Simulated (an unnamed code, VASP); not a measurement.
# TePt: VASP beside the unnamed code

One calculation is typed for both programs; each brings its own data sets. How far apart do they land? The structure shown comes from an earlier run, which isn't shown and may have moved the atoms alone.

Program: the unnamed code. Level of theory: plane waves, with VASP 6.6.1 beside it; LDA. Results are calculated unless marked as measured.

**1. Starting point**

Symmetry: R-3m, No. 166, trigonal system. Conventional cell: a = 4.678 Å, b = 4.678 Å, c = 15.358 Å, α = 90.00°, β = 90.00°, γ = 120.00°. Te has 1 Pt at 2.50 Å and 3 Te at 2.74 Å nearest. Pt has 1 Te at 2.50 Å and 3 Pt at 2.72 Å nearest. Farther neighbours and most contacts between anions are not listed.

**2. The unnamed code: elastic constants, LDA**

The unnamed code runs on its default PAW (the set named soft_2) files.

Elastic constants are differences of stresses under small strains, so they test the stress and the mesh.

Input file input.yaml:

```yaml
crystal:
  lattice:
    - [2.3391336793, 1.3504994594, 5.1193040401]
    - [-2.3391336793, 1.3504994594, 5.1193040401]
    - [0.0, -2.7009989189, 5.1193040401]
  atoms:
    - { symbol: Te, position: [0.6815664682, 0.6815664682, 0.6815664682] }
    - { symbol: Te, position: [0.3184335318, 0.3184335318, 0.3184335318] }
    - { symbol: Pt, position: [0.8441231548, 0.8441231548, 0.8441231548] }
    - { symbol: Pt, position: [0.1558768452, 0.1558768452, 0.1558768452] }
kpoints:
  mp_grid: { grid: [1, 1, 1] }
hamiltonian:
  xc: lda
scf:
  occupations: { method: gaussian, width: 0.1 }
output:
  forces: true
  stress: true
  eigenvalues: true
elastic:
  mode: relaxed_ion
  stencil: two_point
```

On the command line:

```sh
dft run input.yaml --threads 4 --pin off --max-ram 8192MiB --backend cpu --events-out ev --progress --plain --runs-dir out
```

Numbers of over 12 decimals in the logs are rounded to 6 here.

The log of the run:

```text
Engine: dft, aarch64-unknown-linux-gnu
Pseudopotentials: kind: paw
Pseudopotential: Te, paw, valence charge 16, recommended cutoff 420 eV (normal), Te.paw
Pseudopotential: Pt, paw, valence charge 18, recommended cutoff 420 eV (normal), Pt.paw
Functional definition: SPW92
  exchange = slater_x
  correlation = pw_c
Crystal: 4 atoms, lattice volume = 97.031 Å³
Basis set: ecut = 420 eV, 1913 PW (Γ)
Bands: 41, of which v1, the nominal top of the filled ones, is band 34 counted from 1 (33 counted from 0)
Symmetry: 12 space group operations
Space group: R-3m (ITA 166), of the structure as read, at distance tolerance 4.6e-5 Å
k-points: 1
Non-local potential: Te, projectors of the file, l = 0: 2, l = 1: 2, l = 2: 2, l = 3: 2
Non-local potential: Pt, projectors of the file, l = 0: 3, l = 1: 2, l = 2: 2, l = 3: 1
PAW form: soft (Blöchl's): semilocal exchange-correlation on the pseudo side does not see the compensation charge
PAW frozen core: Te, regenerated for the run's functional, and the local potential with it (the file was generated under x = pbe(κ = 0.804, μ = 0.219515), c = pbe(β = 0.066725))
PAW frozen core: Pt, regenerated for the run's functional, and the local potential with it (the file was generated under x = pbe(κ = 0.804, μ = 0.219515), c = pbe(β = 0.066725))
PAW one-centre angular grid: Te, 590 points (default); XC on 64 Gauss nodes
PAW one-centre angular grid: Pt, 590 points (default); XC on 64 Gauss nodes
Initial density: superposition of atomic densities (neutral atoms: chi_scale 0, normalization atom), corrected by the library's trained network
Initial wavefunctions: pseudopotential atomic-orbital guess
Functional: x = slater, c = lda
SCF iter   1: F=—  HF=-38144.732455 eV  |F-HF|=—  |Δ(HF+E_count)|=         —  Δρ=2.56e-2  dr2=6.75e-1  ethr=1.77e-3  ⟨swp⟩=7.0  Hψ=171  notcnv=0
preconditioner: auto → Resta (q_TF=auto, 2.571 Å⁻¹)  ε∞=8.6  [insulator: Δε(μ)=2.033 eV  Ē_g=7.719 eV  σ=0.100 eV  W_gap=1.00  n_scr=28 (ndim 8)  ℏωp=21.3 eV  f_vac=0.025  D(μ)=0.00/eV (n_scr^D=0)  ε∞_Penn≈8.6]
SCF iter   2: F=—  HF=-38144.597027 eV  |F-HF|=—  |Δ(HF+E_count)|=   1.35e-1  Δρ=1.42e-2  dr2=1.95e-1  ethr=9.93e-4  ⟨swp⟩=2.0  Hψ=53  notcnv=0  defer=3
SCF iter   3: F=—  HF=-38144.547240 eV  |F-HF|=—  |Δ(HF+E_count)|=   4.98e-2  Δρ=5.74e-3  dr2=5.11e-2  ethr=2.86e-4  ⟨swp⟩=2.0  Hψ=54  notcnv=0  defer=3
SCF iter   4: F=—  HF=-38144.538336 eV  |F-HF|=—  |Δ(HF+E_count)|=   8.90e-3  Δρ=1.49e-3  dr2=3.91e-3  ethr=7.51e-5  ⟨swp⟩=2.0  Hψ=51  notcnv=0  defer=3
SCF iter   5: F=—  HF=-38144.539069 eV  |F-HF|=—  |Δ(HF+E_count)|=   7.33e-4  Δρ=4.10e-4  dr2=2.62e-4  ethr=5.74e-6  ⟨swp⟩=2.0  Hψ=52  notcnv=0  defer=3
SCF iter   6: F=—  HF=-38144.539154 eV  |F-HF|=—  |Δ(HF+E_count)|=   8.51e-5  Δρ=1.37e-4  dr2=2.76e-5  ethr=3.85e-7  ⟨swp⟩=2.0  Hψ=62  notcnv=0  defer=3
SCF iter   7: F=—  HF=-38144.539227 eV  |F-HF|=—  |Δ(HF+E_count)|=   7.24e-5  Δρ=2.61e-5  dr2=1.01e-6  ethr=4.06e-8  ⟨swp⟩=2.0  Hψ=52  notcnv=0  defer=3
SCF iter   8: F=—  HF=-38144.539198 eV  |F-HF|=—  |Δ(HF+E_count)|=   2.89e-5  Δρ=8.34e-6  dr2=1.37e-7  ethr=1.49e-9  ⟨swp⟩=2.0  Hψ=54  notcnv=0  defer=3
SCF iter   9: F=—  HF=-38144.539198 eV  |F-HF|=—  |Δ(HF+E_count)|=   1.14e-8  Δρ=3.70e-6  dr2=1.89e-8  ethr=2.01e-10  ⟨swp⟩=2.0  Hψ=61  notcnv=0  defer=3
SCF iter  10: F=—  HF=-38144.539198 eV  |F-HF|=—  |Δ(HF+E_count)|=  7.49e-10  Δρ=1.25e-6  dr2=2.73e-9  ethr=2.78e-11  ⟨swp⟩=2.0  Hψ=62  notcnv=0  defer=3
SCF iter  11: F=—  HF=-38144.539198 eV  |F-HF|=—  |Δ(HF+E_count)|=  7.20e-10  Δρ=6.97e-7  dr2=7.05e-10  ethr=4.02e-12  ⟨swp⟩=2.0  Hψ=52  notcnv=0  defer=3
SCF iter  12: F=—  HF=-38144.539198 eV  |F-HF|=—  |Δ(HF+E_count)|=  1.16e-10  Δρ=1.24e-7  dr2=1.46e-11  ethr=1.04e-12  ⟨swp⟩=2.0  Hψ=49  notcnv=0  defer=3
SCF iter  13: F=—  HF=-38144.539198 eV  |F-HF|=—  |Δ(HF+E_count)|=  7.28e-12  Δρ=2.10e-8  dr2=4.47e-13  ethr=2.15e-14 (applied; sched 1.00e-12)  ⟨swp⟩=2.0  Hψ=52  notcnv=0  defer=3
SCF iter  14: F=-38144.539198 eV  HF=-38144.539198 eV  |F-HF|=0.00e0  |Δ(HF+E_count)|=    0.00e0  Δρ=3.77e-9  dr2=1.21e-14  ethr=1.00e-12  ⟨swp⟩=10.0  Hψ=198  notcnv=0
SCF 1 converged in 14 iterations: F = -38144.539198 eV  dr2 = 1.21e-14
  greatest PAW one-centre occupation: 1.000 electrons in one spin orbital (limit 2), on the Te atom at site 1 (counted from 0), in its partial waves of l = 2
relax step   1: F+E_penalty+E_count = -38144.53919763 eV  Δ(F+E_penalty+E_count) = +0.000e0 eV  max|allowed force component| = 1.374e-3 eV/Å  Δτ_max = 0.0000 Å  (14 SCF iters, accepted)
[...]
relax step   3: F+E_penalty+E_count = -38144.53921100 eV  Δ(F+E_penalty+E_count) = +4.286e-8 eV  max|allowed force component| = 6.684e-4 eV/Å  Δτ_max = 0.0001 Å  (8 SCF iters, rejected (line search))
[...]
relax step   4: F+E_penalty+E_count = -38144.53921106 eV  Δ(F+E_penalty+E_count) = -1.815e-8 eV  max|allowed force component| = 1.672e-4 eV/Å  Δτ_max = 0.0001 Å  (7 SCF iters, accepted)
[...]
relax step   5: F+E_penalty+E_count = -38144.53921107 eV  Δ(F+E_penalty+E_count) = -1.994e-9 eV  max|allowed force component| = 3.753e-5 eV/Å  Δτ_max = 0.0000 Å  (6 SCF iters, accepted)
iter 1 solved again at ethr=1.00e-12 eV; its pass at ethr=3.10e-3 eV (dr2=1.52e-12 eV) is discarded
SCF iter   1: F=—  HF=-38144.539211 eV  |F-HF|=—  |Δ(HF+E_count)|=         —  Δρ=6.00e-9  dr2=6.80e-14  ethr=1.00e-12  ⟨swp⟩=2.0  Hψ=153  notcnv=0
SCF iter   2: F=-38144.539211 eV  HF=-38144.539211 eV  |F-HF|=7.28e-12  |Δ(HF+E_count)|=  7.28e-12  Δρ=3.81e-9  dr2=3.13e-14  ethr=1.00e-12  ⟨swp⟩=5.0  Hψ=162  notcnv=0
SCF 37 converged in 2 iterations: F = -38144.539211 eV  dr2 = 3.13e-14
SCF converged after 10 iterations
Free energy (F): -38144.539198 eV
Harris-Foulkes:  -38144.539198 eV  (|F-HF|=7.28e-12)
Internal energy: -38144.539198 eV  (E = F + TS)
E sigma→0 (E₀):  -38144.539198 eV
Fermi energy:    12.937891 eV
--- Per-component energies (eV) ---
  E_band       = -1008.090217
  E_kinetic    = 1645.506141
  E_local      = -6716.607796  (includes V_loc(G=0)·N_el)
  E_nonlocal   = -194.130397
  E_hartree    = 3214.331656
  E_xc         = -769.962095
  E_vxc        = -816.910943  (∫ρ·V_xc dr)
  E_paw        = -27375.264678  (= ΣΔE_a)
  E_vpaw       = -1354.610415  (= ΣTr[D̂ρ^β])
  E_aug_tail   = -0.000118  (compensation charges beyond the density's cutoff)
  E_ewald      = -7950.696972
  E_core_change = 2.285061  (= ΣΔE_core)
  E_smearing   = -0.000000  (= −TS)
  E_closure    = -0.000000  (closes the sum)
  Σ components = -38144.539198   (vs F -38144.539198, Δ=0.00e0)
--- Forces (eV/Å), atoms counted from 1 ---
  atom   1  Te     0.00000000    -0.00000000     0.00001856
  atom   2  Te     0.00000000     0.00000000    -0.00001856
  atom   3  Pt     0.00000000    -0.00000000     0.00000827
  atom   4  Pt     0.00000000     0.00000000    -0.00000827
  max |Σ_I F_I| component: 5.08e-21 eV/Å
--- Stress (GPa, compression-positive) ---
       -0.000485      -0.000000      -0.000000
        0.000000      -0.000485      -0.000000
        0.000000      -0.000000       0.009931
  P = ⅓ Tr σ = 0.0030 GPa (0.030 kbar)
--- Band table (eV) ---
  k-point 0: bands = [... 30 lower, 10.7586, 11.7549, 11.7985, 11.7985, 14.0773, 14.0773, 14.6622, 17.8567, ... 3 higher]
--- Elastic constants: 3 strain directions × 2 members + reference (group order 12) ---
  dense FFT box of the reference and of every strained cell: 40×40×40
  strains applied: 11, 33, 23; error gains: componentwise 1.00 (the most a stress slope's error grows in a printed constant), spectral 1.41 (1 for all six strains in a standard setting)
  reference relaxed by the batch: 4 steps; max|allowed force component| 1.37e-3 eV/Å at the deck's positions, 1.85e-5 at the last accepted step, 1.86e-5 by the solve of record
  largest displacement 1.4e-4 Å; the constants are those of the deck's cell at these positions:
  atoms:
    - { symbol: Te, position: [0.681567, 0.681567, 0.681567] }
    - { symbol: Te, position: [0.318433, 0.318433, 0.318433] }
    - { symbol: Pt, position: [0.844114, 0.844114, 0.844114] }
    - { symbol: Pt, position: [0.155886, 0.155886, 0.155886] }
  C = ∂σ_k/∂η_j (tension-positive GPa; Voigt order 11 22 33 23 13 12):
       196.203    109.373    -29.702     51.010      0.000      0.000
       109.373    196.203    -29.702    -51.010      0.000      0.000
       -29.651    -29.651    132.331     -0.000      0.000      0.000
        50.899    -50.899     -0.000    -57.324      0.000      0.000
         0.000     -0.000      0.000      0.000    -57.324     50.899
        -0.000      0.000     -0.000     -0.000     51.010     43.415
  reference stress σ⁰ (GPa):      0.000      0.000     -0.010      0.000      0.000      0.000
  C* (energy form; C + prestress term) asymmetry max|C*_kj − C*_jk| = 1.113e-1 GPa — a small one proves nothing (zero by symmetry where the batch's group is 432, −43m or m−3m); a large one is finite-difference/SCF noise where every solve meets its electron count
  moduli (Voigt/Reuss/Hill, GPa): K = 69.42/56.14/62.78   G = 17.40/307.88/162.64   E = 261.82   ν = -0.195
  mechanically stable: NO (min eigenvalue of sym C = -87.17 GPa)
  strain η (Voigt 11):  stress-route row diagonal C_11 = 196.20 GPa, energy-path curvature d²(F+E_count+ΔE)/dδ²/Ω₀ = 196.28 GPa
         δ    σ_11 (GPa)             F (eV)   n_scf  n_hpsi   n_pw
    -2.000e-3      -0.3935      -38144.5388969       2     332   1905   relax 4 steps, max|allowed force component| 2.48e-5 eV/Å
     2.000e-3       0.3913      -38144.5389104       2     332   1913   relax 5 steps, max|allowed force component| 9.84e-7 eV/Å
  strain η (Voigt 33):  stress-route row diagonal C_33 = 132.33 GPa, energy-path curvature d²(F+E_count+ΔE)/dδ²/Ω₀ = 132.20 GPa
         δ    σ_33 (GPa)             F (eV)   n_scf  n_hpsi   n_pw
    -2.000e-3      -0.2782      -38144.5389017       2     347   1901   relax 3 steps, max|allowed force component| 1.61e-5 eV/Å
     2.000e-3       0.2512      -38144.5390037       2     340   1913   relax 4 steps, max|allowed force component| 1.26e-6 eV/Å
  strain η (Voigt 23):  stress-route row diagonal C_44 = -57.32 GPa, energy-path curvature d²(F+E_count+ΔE)/dδ²/Ω₀ = -57.35 GPa
         δ    σ_23 (GPa)             F (eV)   n_scf  n_hpsi   n_pw
    -2.000e-3       0.1148      -38144.5392111       2     326   1909   relax 5 steps, max|allowed force component| 5.01e-6 eV/Å
     2.000e-3      -0.1145      -38144.5392111       2     331   1909   relax 5 steps, max|allowed force component| 3.75e-5 eV/Å
```

It took 12 s on 4 threads of Arm Neoverse N1, shared host; peak memory 0.32 GiB.

Reading the cycles: dr2 is the Hartree energy of the density residual (eV), the measure of convergence; HF is the Harris–Foulkes estimate of the energy, which meets the free energy F at convergence.

**Rerun: too coarse a k mesh for elastic constants**

The run discussed here is shown in a later part, not in this one.

The elastic constants of VASP's elastic run of TePt at LDA come from the Γ point alone. They are small differences of stresses, which magnify any error of sampling. VASP doesn't warn of that. The tensor has a negative eigenvalue, which would make the crystal mechanically unstable.

Below, "first run" is VASP's elastic run of TePt at LDA. The reruns have denser meshes. The cell needs mending first: a single point on a 12×12×12 mesh shows a stress of up to 3.9 GPa on it. It is relaxed there (ISIF = 3; 2 runs), which takes its volume from 24.26 to 23.91 Å³ an atom, and the series runs on that cell. The relaxation frees the cell's shape and the atoms too, within their symmetry. So the new constants are those of the relaxed structure (space group No. 166), which lies 0.885 eV an atom below the first run's on that mesh, and needn't be the material's lowest. Changes from the first run's INCAR to the rerun's:

```diff
+KPAR = 2
```

The rerun's KPOINTS:

```
Automatic mesh
0
Gamma
14 14 14
0 0 0
```

KPAR sets how the ranks divide the work, and VASP may round the number of bands up to suit it. The runs side by side:

| run | k mesh | volume (Å³/atom) | C11 (GPa) | C33 (GPa) | C13 (GPa) | C44 (GPa) |
| --- | --- | --- | --- | --- | --- | --- |
| first run | 1×1×1 | 24.26 | 197.3 | 134.3 | -28.8 | -56.5 |
| the same again | 1×1×1 | 24.26 | 197.3 | 134.3 | -28.8 | -56.5 |
| test | 10×10×10 | 23.91 | 165.9 | 179.0 | 50.1 | -13.1 |
| test | 12×12×12 | 23.91 | 162.3 | 178.6 | 50.6 | -14.8 |
| rerun | 14×14×14 | 23.91 | 161.0 | 177.5 | 51.6 | -14.7 |

The last three rows agree within 4.9 GPa, though the series still drifts, so more may remain. The first run was on 2 MPI ranks of AMD EPYC 9R45 (Zen 5), shared host. The later ones used another build of VASP 6.6.1, on AMD EPYC (Zen 3 and Zen 4) in virtual machines on shared hosts.

C11 goes from 197.3 to 161.0 GPa (-18.4 %), C33 goes from 134.3 to 177.5 GPa (+32.2 %), C13 goes from -28.8 to 51.6 GPa and C44 goes from -56.5 to -14.7 GPa. The rerun's tensor still isn't that of a stable crystal. The relaxation began from a cell that only suited the first set-up, so it may have ended in an arrangement that the material doesn't have. The first constants, modes and cell are no properties of TePt. The unnamed code's run of that pair had the same setting and wasn't repeated, so the pair only shows how the two programs differ on such a set-up.

[end of part 1 of 2]

[Lines on the potential files, build, host, timing and source positions are cut from VASP's logs without a mark.]

[Logs are printed without paths, hosts, clocks, repeated set-up lines and the standing remarks that a program may print on its own settings, such as how far it seeks lower states.]

[Hosts, paths, dates, database ids (printed as entryN), source tags and the programs' standing remarks are cut or masked in the printed files.]

[VASP runs that did not converge can be left out without a line of their own.]
